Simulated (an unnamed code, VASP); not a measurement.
# Te2Mo: VASP beside the unnamed code

One calculation is typed for both programs; each brings its own data sets. How far apart do they land? The cell is taken from a series of runs on this material, whose earlier steps may have relaxed, scaled, displaced or heated it; both programs get it as it stands.

Main program and level: unnamed code; plane waves, with VASP 6.6.1 beside it; PBEsol.

### 1. Starting point

The cell holds 3 atoms: 1 Mo and 2 Te. Cell: a = 3.430 Å, b = 3.455 Å, c = 30.424 Å, α = 90.0°, β = 90.0°, γ = 119.8°. Vacuum lies along c.

### 2. VASP: zone-centre phonons, PBEsol

Second derivatives magnify differences that forces hide, and they need a tight electronic threshold.

Lines of VASP's logs that name or quote its potential files are left out.

Input file INCAR:

```
SYSTEM = Te2Mo
PREC = Accurate
ENCUT = 500
EDIFF = 1E-08
NELM = 120
ISMEAR = 1
SIGMA = 0.2
LREAL = .FALSE.
ALGO = Normal
GGA = PS
NBANDS = 19
LASPH = .TRUE.
LORBIT = 11
LWAVE = .FALSE.
LCHARG = .FALSE.
ISIF = 2
LDIPOL = .TRUE.
IDIPOL = 3
DIPOL = 0.5 0.5 0.329
LVHAR = .TRUE.
IBRION = 8
GGA_COMPAT = .FALSE.
NELMDL = -8
KPAR = 2
```

Input file POSCAR:

```
Te2Mo
1.0
    3.4296028271      0.0000000000      0.0000000000
   -1.7148014135      2.9998244049      0.0000000000
    0.0000000000      0.0000000000     30.4240000000
Mo Te
1 2
Direct
    0.0000000000      0.0000000000      0.3286878780
    0.3323365820      0.6646731640      0.3897218576
    0.6676634180      0.3353268360      0.2676538984
```

Input file KPOINTS:

```
Automatic mesh
0
Gamma
15 15 1
0 0 0
```

PAW data sets: Mo_sv and Te (PBE family, release 64).

On the command line:

```bash
$ mpirun -np 2 vasp_std
```

Numbers of over 12 decimals in the logs are rounded to 6 here.

Output:

```text
[banner, memory and clock lines left out]
running    2 mpi-ranks, on    1 nodes
 distrk:  each k-point on    1 cores,    2 groups
 distr:  one band on    1 cores,    1 groups

 POSCAR found type information on POSCAR MoTe
 POSCAR found :  2 types and       3 ions
|                                                                             |
|               ----> ADVICE to this user running VASP <----                  |
|                                                                             |
|     You enforced a specific xc type in the INCAR file but a different       |
|     [... a line on the potential file left out ...]
|     I HOPE YOU KNOW WHAT YOU ARE DOING!                                     |
|                                                                             |

 LDA part: xc-table for (Slater+PW92), standard interpolation
 POSCAR, INCAR and KPOINTS ok, starting setup
 FFT: planning ... GRIDC
 FFT: planning ... GRID_SOFT
 FFT: planning ... GRID
 WAVECAR not read
 entering main loop
       N       E                     dE             d eps       ncg     rms          rms(c)
DAV:   1     0.129823848740E+03    0.12982E+03   -0.12046E+04  3456   0.971E+02
DAV:   2    -0.939142900492E+01   -0.13922E+03   -0.13668E+03  3435   0.194E+02
DAV:   3    -0.196339829655E+02   -0.10243E+02   -0.10131E+02  3379   0.464E+01
DAV:   4    -0.198552366257E+02   -0.22125E+00   -0.22048E+00  3624   0.697E+00
DAV:   5    -0.198579358441E+02   -0.26992E-02   -0.26982E-02  3360   0.833E-01
DAV:   6    -0.198580039645E+02   -0.68120E-04   -0.68119E-04  3635   0.108E-01
DAV:   7    -0.198580049344E+02   -0.96985E-06   -0.96960E-06  3384   0.128E-02
DAV:   8    -0.198580049634E+02   -0.29056E-07   -0.28701E-07  3693   0.168E-03    0.162E+01
DAV:   9    -0.193862416613E+02    0.47176E+00   -0.42757E+00  2534   0.119E+01    0.612E+00
DAV:  10    -0.194296167593E+02   -0.43375E-01   -0.52658E+00  2599   0.103E+01    0.458E+00
DAV:  11    -0.191095980525E+02    0.32002E+00   -0.17646E+00  2546   0.641E+00    0.149E+00
DAV:  12    -0.191144602232E+02   -0.48622E-02   -0.10538E-01  2923   0.172E+00    0.918E-01
DAV:  13    -0.191067361756E+02    0.77240E-02   -0.47514E-02  2662   0.125E+00    0.186E-01
DAV:  14    -0.191066912669E+02    0.44909E-04   -0.13779E-03  2953   0.220E-01    0.122E-01
[...]
DAV:  24    -0.191074144111E+02   -0.57684E-05   -0.14992E-07  2863   0.125E-03    0.111E-03
DAV:  25    -0.191074171070E+02   -0.26959E-05   -0.43192E-08  2606   0.490E-04    0.101E-03
DAV:  26    -0.191074188320E+02   -0.17251E-05   -0.16308E-08  2277   0.321E-04    0.424E-04
DAV:  27    -0.191074196875E+02   -0.85541E-06   -0.94273E-09  2491   0.390E-04    0.284E-04
DAV:  28    -0.191074198819E+02   -0.19445E-06    0.12882E-09  2169   0.134E-04    0.263E-04
DAV:  29    -0.191074199515E+02   -0.69634E-07    0.23034E-09  1930   0.967E-05    0.463E-05
DAV:  30    -0.191074199693E+02   -0.17745E-07    0.26323E-09  1798   0.537E-05    0.205E-05
DAV:  31    -0.191074199764E+02   -0.71063E-08    0.27313E-09  1725   0.238E-05
   1 F= -.19107420E+02 E0= -.19108656E+02  d E =0.370847E-02
 Linear response reoptimize wavefunctions to high precision
DAV:   1    -0.191074199780E+02   -0.16512E-08    0.27717E-09  1877   0.979E-06
DAV:   2    -0.191074199780E+02    0.43656E-10    0.27731E-09  1547   0.398E-06
DAV:   3    -0.191074199780E+02   -0.30923E-10    0.27855E-09  1483   0.209E-06
 Linear response DOF=           6
 Linear response progress:
  Degree of freedom:   1/  6
       N       E                     dE             d eps       ncg     rms          rms(c)
RMM:   1    -0.778314522461E+00   -0.77831E+00    0.41907E+00  2608   0.212E+01
RMM:   2    -0.576644721283E+00    0.20167E+00   -0.30938E-01  3688   0.379E+00    0.113E-01
RMM:   3    -0.577289378859E+00   -0.64466E-03   -0.54665E-03  4790   0.497E-01    0.579E-02
RMM:   4    -0.576673688873E+00    0.61569E-03   -0.43451E-04  5365   0.133E-01    0.236E-02
RMM:   5    -0.576487308331E+00    0.18638E-03   -0.70735E-05  5471   0.441E-02    0.470E-03
[...]
RMM:   1    -0.780317715263E+00   -0.78032E+00    0.41623E+00  2579   0.212E+01
RMM:   2    -0.578134252962E+00    0.20218E+00   -0.31063E-01  3691   0.383E+00    0.112E-01
RMM:   3    -0.578827014090E+00   -0.69276E-03   -0.56519E-03  4820   0.506E-01    0.579E-02
RMM:   4    -0.578199052691E+00    0.62796E-03   -0.44566E-04  5431   0.136E-01    0.234E-02
RMM:   5    -0.578037084579E+00    0.16197E-03   -0.73139E-05  5502   0.448E-02    0.582E-03
RMM:   6    -0.578061765679E+00   -0.24681E-04   -0.14741E-05  5351   0.160E-02    0.376E-03
RMM:   7    -0.578086412553E+00   -0.24647E-04   -0.18429E-06  5071   0.784E-03    0.181E-03
RMM:   8    -0.578101338446E+00   -0.14926E-04   -0.97196E-07  5186   0.390E-03    0.986E-04
RMM:   9    -0.578106780809E+00   -0.54424E-05   -0.12300E-06  5235   0.189E-03    0.256E-04
RMM:  10    -0.578104865514E+00    0.19153E-05    0.19573E-07  5284   0.992E-04    0.925E-05
RMM:  11    -0.578105770532E+00   -0.90502E-06   -0.36494E-07  5481   0.526E-04    0.307E-05
RMM:  12    -0.578105837945E+00   -0.67412E-07    0.13622E-07  5815   0.285E-04    0.130E-05
RMM:  13    -0.578105987586E+00   -0.14964E-06   -0.59599E-08  5823   0.160E-04    0.142E-05
RMM:  14    -0.578106283652E+00   -0.29607E-06    0.11342E-10  5329   0.106E-04    0.680E-06
[...]
RMM:   7    -0.697783685462E+00   -0.18028E-03   -0.77008E-05  4382   0.374E-02    0.188E-02
RMM:   8    -0.697892359075E+00   -0.10867E-03   -0.32314E-05  4748   0.202E-02    0.834E-03
RMM:   9    -0.697912708072E+00   -0.20349E-04   -0.11206E-06  5430   0.680E-03    0.799E-03
RMM:  10    -0.698007788392E+00   -0.95080E-04   -0.21410E-06  4395   0.681E-03    0.379E-03
RMM:  11    -0.698130640701E+00   -0.12285E-03   -0.75958E-06  4516   0.843E-03    0.333E-03
RMM:  12    -0.698160846458E+00   -0.30206E-04   -0.32387E-06  4768   0.427E-03    0.169E-03
RMM:  13    -0.698175226709E+00   -0.14380E-04   -0.33877E-06  4576   0.316E-03    0.165E-03
RMM:  14    -0.698175322294E+00   -0.95585E-07   -0.12523E-06  4774   0.197E-03    0.947E-04
[...]
RMM:  20    -0.698154073445E+00    0.22867E-06    0.89203E-08  4952   0.458E-05    0.435E-05
RMM:  21    -0.698154063194E+00    0.10251E-07    0.59402E-09  4790   0.278E-05    0.164E-05
RMM:  22    -0.698154298334E+00   -0.23514E-06   -0.49682E-09  5040   0.147E-05    0.484E-06
RMM:  23    -0.698154510724E+00   -0.21239E-06   -0.12792E-08  4727   0.986E-06    0.317E-06
RMM:  24    -0.698154848918E+00   -0.33819E-06    0.18033E-08  4644   0.864E-06    0.437E-06
RMM:  25    -0.698154919648E+00   -0.70730E-07   -0.46700E-09  4641   0.473E-06    0.318E-06
RMM:  26    -0.698154942848E+00   -0.23200E-07   -0.69877E-09  4000   0.462E-06    0.104E-06
RMM:  27    -0.698154946619E+00   -0.37708E-08   -0.46365E-09  2989   0.301E-06    0.293E-07
 first order change of Fermi-energy   0.11110E+00
 force on displaced ion       1 direction 3 :   0.000   0.108 -43.236
 Linear response progress:
  Degree of freedom:   4/  6
       N       E                     dE             d eps       ncg     rms          rms(c)
RMM:   1    -0.392599031594E-01   -0.39260E-01   -0.13650E-02 10590   0.917E-01
RMM:   2    -0.358549851098E-01    0.34049E-02   -0.39924E-03  7319   0.300E-01    0.687E-02
RMM:   3    -0.359128885654E-01   -0.57903E-04   -0.27803E-04  7328   0.735E-02    0.390E-02
RMM:   4    -0.359181784031E-01   -0.52898E-05   -0.20315E-05  7577   0.230E-02    0.241E-02
RMM:   5    -0.359272903914E-01   -0.91120E-05   -0.67322E-06  7194   0.155E-02    0.262E-03
RMM:   6    -0.359213412014E-01    0.59492E-05   -0.49118E-07  7814   0.403E-03    0.857E-04
RMM:   7    -0.359186946107E-01    0.26466E-05    0.16470E-08  7455   0.110E-03    0.620E-04
RMM:   8    -0.359182329117E-01    0.46170E-06   -0.40023E-08  7287   0.488E-04    0.471E-04
RMM:   9    -0.359179868631E-01    0.24605E-06    0.22701E-09  7529   0.225E-04    0.701E-05
RMM:  10    -0.359179785705E-01    0.82927E-08    0.33206E-09  8332   0.663E-05    0.331E-05
 first order change of Fermi-energy  -0.24372E-03
 force on displaced ion       2 direction 1 :  -5.076   0.002  -0.001
 Linear response progress:
  Degree of freedom:   5/  6
       N       E                     dE             d eps       ncg     rms          rms(c)
RMM:   1    -0.396341676241E-01   -0.39634E-01   -0.13643E-02  6028   0.920E-01
RMM:   2    -0.361584433918E-01    0.34757E-02   -0.40429E-03  4125   0.299E-01    0.692E-02
RMM:   3    -0.362154914578E-01   -0.57048E-04   -0.27865E-04  4127   0.738E-02    0.394E-02
RMM:   4    -0.362215264775E-01   -0.60350E-05   -0.19019E-05  4290   0.234E-02    0.245E-02
RMM:   5    -0.362321091916E-01   -0.10583E-04   -0.71938E-06  4017   0.163E-02    0.480E-03
RMM:   6    -0.362296513759E-01    0.24578E-05   -0.38068E-08  4020   0.623E-03    0.192E-03
RMM:   7    -0.362242615705E-01    0.53898E-05   -0.27173E-07  4337   0.244E-03    0.558E-04
RMM:   8    -0.362228690221E-01    0.13925E-05   -0.11520E-08  4508   0.585E-04    0.421E-04
RMM:   9    -0.362226434573E-01    0.22556E-06    0.39873E-09  4263   0.216E-04    0.153E-04
RMM:  10    -0.362225850589E-01    0.58398E-07   -0.63181E-09  4439   0.943E-05    0.431E-05
RMM:  11    -0.362225481828E-01    0.36876E-07   -0.47757E-09  4441   0.265E-05    0.892E-06
RMM:  12    -0.362225506195E-01   -0.24367E-08    0.54784E-10  4375   0.102E-05    0.258E-06
 first order change of Fermi-energy   0.11276E-01
 force on displaced ion       2 direction 2 :  -0.000  -4.994   0.058
 Linear response progress:
  Degree of freedom:   6/  6
       N       E                     dE             d eps       ncg     rms          rms(c)
RMM:   1    -0.128410250189E+00   -0.12841E+00   -0.50203E-02  6303   0.174E+00
RMM:   2    -0.886035025998E-01    0.39807E-01   -0.14956E-02  4239   0.599E-01    0.331E-01
RMM:   3    -0.843839507211E-01    0.42196E-02   -0.27091E-02  4332   0.501E-01    0.248E-01
RMM:   4    -0.808144391419E-01    0.35695E-02   -0.22329E-03  3740   0.195E-01    0.108E-01
RMM:   5    -0.808467665795E-01   -0.32327E-04   -0.21331E-04  3902   0.707E-02    0.807E-02
RMM:   6    -0.809638591293E-01   -0.11709E-03   -0.15078E-04  3840   0.653E-02    0.385E-02
RMM:   7    -0.810127132596E-01   -0.48854E-04   -0.35246E-05  3887   0.330E-02    0.144E-02
RMM:   8    -0.810905864722E-01   -0.77873E-04   -0.75868E-06  4409   0.115E-02    0.383E-03
RMM:   9    -0.811425064213E-01   -0.51920E-04   -0.15275E-06  4137   0.380E-03    0.174E-03
RMM:  10    -0.811658236290E-01   -0.23317E-04   -0.72510E-07  3999   0.234E-03    0.920E-04
RMM:  11    -0.812080409759E-01   -0.42217E-04   -0.11078E-06  4003   0.259E-03    0.829E-04
RMM:  12    -0.812130150286E-01   -0.49741E-05   -0.54020E-07  4334   0.139E-03    0.565E-04
RMM:  13    -0.812191904385E-01   -0.61754E-05   -0.22644E-07  4181   0.841E-04    0.192E-04
RMM:  14    -0.812197967420E-01   -0.60630E-06   -0.34805E-07  4664   0.929E-04    0.188E-04
[...]
RMM:  21    -0.812152320579E-01   -0.35440E-07   -0.13845E-07  4029   0.998E-06    0.431E-06
RMM:  22    -0.812153242913E-01   -0.92233E-07   -0.13764E-07  3652   0.602E-06    0.307E-06
RMM:  23    -0.812154282110E-01   -0.10392E-06   -0.14211E-07  3691   0.476E-06    0.150E-06
RMM:  24    -0.812155028666E-01   -0.74656E-07   -0.14420E-07  3544   0.381E-06    0.615E-07
RMM:  25    -0.812155130685E-01   -0.10202E-07   -0.14353E-07  2666   0.277E-06    0.277E-07
RMM:  26    -0.812155207838E-01   -0.77153E-08   -0.14449E-07  2733   0.264E-06    0.257E-07
RMM:  27    -0.812155206054E-01    0.17838E-09   -0.14379E-07  1737   0.216E-06    0.138E-07
RMM:  28    -0.812155235603E-01   -0.29548E-08   -0.14273E-07  1854   0.223E-06    0.706E-08
 first order change of Fermi-energy  -0.14333E+00
 force on displaced ion       2 direction 3 :   0.000   0.057  -4.501
 Linear response finished
```

Hardware: 2 MPI ranks of Intel Xeon Platinum 8375C at 2.90GHz (Ice Lake), shared host.

OUTCAR, selected parts (step 2):

```text
ion  position               nearest neighbor table
   1  0.000  0.000  0.329-   3 2.72   2 2.72   3 2.72   2 2.72   3 2.72   2 2.72
   2  0.332  0.665  0.390-   1 2.72   1 2.72   1 2.72
   3  0.668  0.335  0.268-   1 2.72   1 2.72   1 2.72

  LATTYP: Found a base centered orthorhombic cell.
 ALAT       =     3.4296028271
 B/A-ratio  =     1.7493713156
 C/A-ratio  =     8.8709980525

 Subroutine GETGRP returns: Found  4 space group operations
 (whereof  2 operations were pure point group operations)

The static configuration has the point symmetry C_1h.
 The point group associated with its full space group is C_2h.

 Found     64 irreducible k-points:

   k-points           NKPTS =     64   k-points in BZ     NKDIM =     64   number of bands    NBANDS=     19

   dimension x,y,z NGX =    28 NGY =   28 NGZ =  224
   dimension x,y,z NGXF=    56 NGYF=   56 NGZF=  448

   ENCUT  =  500.0 eV  36.75 Ry    6.06 a.u.   6.25  6.30 55.47*2*pi/ulx,y,z

   NELECT =      26.0000    total number of electrons

 k-points in reciprocal lattice and weights: Automatic mesh
   0.00000000  0.00000000  0.00000000       0.004
   0.06666667  0.00000000  0.00000000       0.018
   0.13333333  0.00000000  0.00000000       0.018
   0.20000000 -0.00000000  0.00000000       0.018
   0.26666667  0.00000000  0.00000000       0.018
   0.33333333  0.00000000  0.00000000       0.018
   0.40000000  0.00000000  0.00000000       0.018
   0.46666667 -0.00000000  0.00000000       0.018
   0.00000000  0.06666667  0.00000000       0.009
[...]
0.00000000  0.46666667  0.00000000       0.009
   0.06666667  0.46666667  0.00000000       0.009

 dipolmoment           0.000000      0.000000      0.000000 electrons x Angstroem

 average (electrostatic) potential at core
       1 -82.9894       2 -95.7862       3 -95.7862

  Total        0.0522932     -0.5720805      0.0909751     -0.0000000     -0.0038776     -0.0000000
  in kB        0.2676702     -2.9282740      0.4656686     -0.0000000     -0.0198482     -0.0000000
  external PRESSURE =      -0.7316450 kB  Pullay stress =       0.0000000 kB

  energy-cutoff  :      500.00
  volume of cell :      313.01
      direct lattice vectors                 reciprocal lattice vectors
     3.429602827  0.000000000  0.000000000     0.291578953  0.166676423  0.000000000
    -1.714801414  2.999824405  0.000000000     0.000000000  0.333352845  0.000000000
     0.000000000  0.000000000 30.424000000     0.000000000  0.000000000  0.032868788

 POSITION                                       TOTAL-FORCE (eV/Angst)
 -----------------------------------------------------------------------------------
      0.00000      0.00000     10.00000         0.000000      0.000000      0.000000
      0.00000      1.99390     11.85690        -0.000000     -0.000887      0.026887
      1.71480      1.00592      8.14310         0.000000      0.000887     -0.026887
 -----------------------------------------------------------------------------------
    total drift:                               -0.000000      0.000001      0.000037

 Eigenvectors and eigenvalues of the dynamical matrix
 ----------------------------------------------------

   1 f  =   10.802457 THz    67.873840 2PiTHz  360.331183 cm-1    44.675353 meV
             X         Y         Z           dx          dy          dz
      0.000000  0.000000 10.000000    -0.000000   -0.003546    0.974432
      0.000000  1.993903 11.856898     0.000000    0.001622   -0.158847
      1.714801  1.005922  8.143102     0.000000    0.001622   -0.158847

   2 f  =    5.413414 THz    34.013486 2PiTHz  180.572067 cm-1    22.388073 meV
             X         Y         Z           dx          dy          dz
      0.000000  0.000000 10.000000     0.852759    0.000000    0.000000
      0.000000  1.993903 11.856898    -0.369325   -0.000000    0.000000
      1.714801  1.005922  8.143102    -0.369325   -0.000000    0.000000

   3 f  =    5.342008 THz    33.564825 2PiTHz  178.190198 cm-1    22.092759 meV
             X         Y         Z           dx          dy          dz
      0.000000  0.000000 10.000000     0.000000   -0.852766   -0.004830
      0.000000  1.993903 11.856898    -0.000000    0.369298   -0.001525
      1.714801  1.005922  8.143102    -0.000000    0.369298   -0.001525

   4 f  =    4.879187 THz    30.656836 2PiTHz  162.752160 cm-1    20.178687 meV
             X         Y         Z           dx          dy          dz
      0.000000  0.000000 10.000000     0.000000    0.000000    0.000000
      0.000000  1.993903 11.856898    -0.000000   -0.005911    0.707082
      1.714801  1.005922  8.143102     0.000000    0.005911   -0.707082

   5 f  =    3.384108 THz    21.262978 2PiTHz  112.881692 cm-1    13.995540 meV
             X         Y         Z           dx          dy          dz
      0.000000  0.000000 10.000000     0.000000    0.000000   -0.000000
      0.000000  1.993903 11.856898     0.707107    0.000000    0.000000
      1.714801  1.005922  8.143102    -0.707107   -0.000000   -0.000000

   6 f  =    3.368297 THz    21.163633 2PiTHz  112.354285 cm-1    13.930150 meV
             X         Y         Z           dx          dy          dz
      0.000000  0.000000 10.000000    -0.000000   -0.000000   -0.000000
      0.000000  1.993903 11.856898     0.000000   -0.707082   -0.005911
      1.714801  1.005922  8.143102    -0.000000    0.707082    0.005911

   7 f/i=    0.002568 THz     0.016134 2PiTHz    0.085654 cm-1     0.010620 meV
             X         Y         Z           dx          dy          dz
      0.000000  0.000000 10.000000     0.522304   -0.000000    0.000000
      0.000000  1.993903 11.856898     0.602992   -0.000000    0.000000
      1.714801  1.005922  8.143102     0.602992   -0.000000    0.000000

   8 f/i=    0.002718 THz     0.017076 2PiTHz    0.090653 cm-1     0.011240 meV
             X         Y         Z           dx          dy          dz
      0.000000  0.000000 10.000000     0.000000    0.522275   -0.000172
      0.000000  1.993903 11.856898     0.000000    0.603004   -0.000199
      1.714801  1.005922  8.143102     0.000000    0.603004   -0.000199

   9 f/i=    3.621268 THz    22.753095 2PiTHz  120.792485 cm-1    14.976353 meV
             X         Y         Z           dx          dy          dz
      0.000000  0.000000 10.000000     0.000000    0.002555   -0.224631
      0.000000  1.993903 11.856898    -0.000000   -0.001366   -0.689032
      1.714801  1.005922  8.143102    -0.000000   -0.001366   -0.689032

 ELASTIC MODULI CONTR FROM IONIC RELAXATION (kBar)
 Direction    XX          YY          ZZ          XY          YZ          ZX
 --------------------------------------------------------------------------------
 XX        -104.6690    -62.6521   -192.8602     -0.0000     67.6198      0.0000
 YY         -62.6521   -106.4941   -195.7731     -0.0000    -65.1135     -0.0000
 ZZ        -192.8602   -195.7731   -448.8948     -0.0000      1.6503      0.0000
 XY          -0.0000     -0.0000     -0.0000    -22.3500     -0.0000     61.7971
 YZ          67.6198    -65.1135      1.6503     -0.0000   -205.2831     -0.0000
 ZX           0.0000     -0.0000      0.0000     61.7971     -0.0000   -170.8670
 --------------------------------------------------------------------------------

 vacuum level on the upper side and lower side of the slab         3.068         3.068
```

This run has no spin polarisation, so a moment on Mo, if there is one, isn't seen. Energies printed during the response cycles are not total energies of the cell. The PAW data sets were made with PBE, which is usual practice but a small mismatch for other functionals.

### A fault in the set-up: the dipole correction in a response run

The input of VASP's phonon run in step 2 combines linear response (IBRION = 8) with the dipole correction (LDIPOL). VASP doesn't warn of that, but in this version the combination can spoil the modes that move atoms along the normal. The modes show it: a free slab can be moved in any direction at no cost, so three of them must be zero, yet only two lie within 10 cm⁻¹ of zero.

The rerun leaves the dipole correction out. Changes to INCAR:

```diff
-LDIPOL = .TRUE.
-IDIPOL = 3
-DIPOL = 0.5 0.5 0.329
-LVHAR = .TRUE.
-KPAR = 2
+KPAR = 16
```

KPAR shares the k points among the ranks. The runs of the test:

| run | LDIPOL |
| --- | --- |
| first run | on |
| rerun | off |
| finite displacements | on |

The modes in cm⁻¹, with imaginary ones negative and each column sorted, so that a row need not be the same vibration throughout:

| no. | first run | rerun | finite displacements |
| --- | --- | --- | --- |
| 1 | -120.8 | -0.1 | -0.1 |
| 2 | -0.1 | -0.1 | -0.1 |
| 3 | -0.1 | 0.0 | 0.0 |
| 4 | 112.4 | 112.4 | 112.3 |
| 5 | 112.9 | 112.9 | 112.8 |
| 6 | 162.8 | 162.7 | 162.7 |
| 7 | 178.2 | 178.2 | 178.1 |
| 8 | 180.6 | 180.6 | 180.5 |
| 9 | 360.3 | 251.9 | 250.6 |

Finite displacements (IBRION = 6) are an independent check, and do work with the dipole correction. Row by row, the rerun and that check differ by at most 1.3 cm⁻¹. The first run was on 2 MPI ranks of Intel Xeon Platinum 8375C at 2.90GHz (Ice Lake), shared host. The new runs used another build of VASP 6.6.1, on 16 MPI ranks of AMD EPYC (Zen 4) in a virtual machine, shared host.

Row by row, the first run and the rerun differ most at no. 1 (-120.8 against -0.1 cm⁻¹) and no. 9 (360.3 against 251.9 cm⁻¹). The new values replace the first ones. The other numbers above are still those of the first settings.

(Part 1 of 2 ends here.)

[Lines on the potential files, build, host, timing and source positions are cut from VASP's logs without a mark.]

[Logs are printed without paths, hosts, clocks, repeated set-up lines and the standing remarks that a program may print on its own settings, such as how far it seeks lower states.]

[Hosts, paths, dates, database ids (printed as entryN), source tags and the programs' standing remarks are cut or masked in the printed files.]

[VASP runs that did not converge can be left out without a line of their own.]
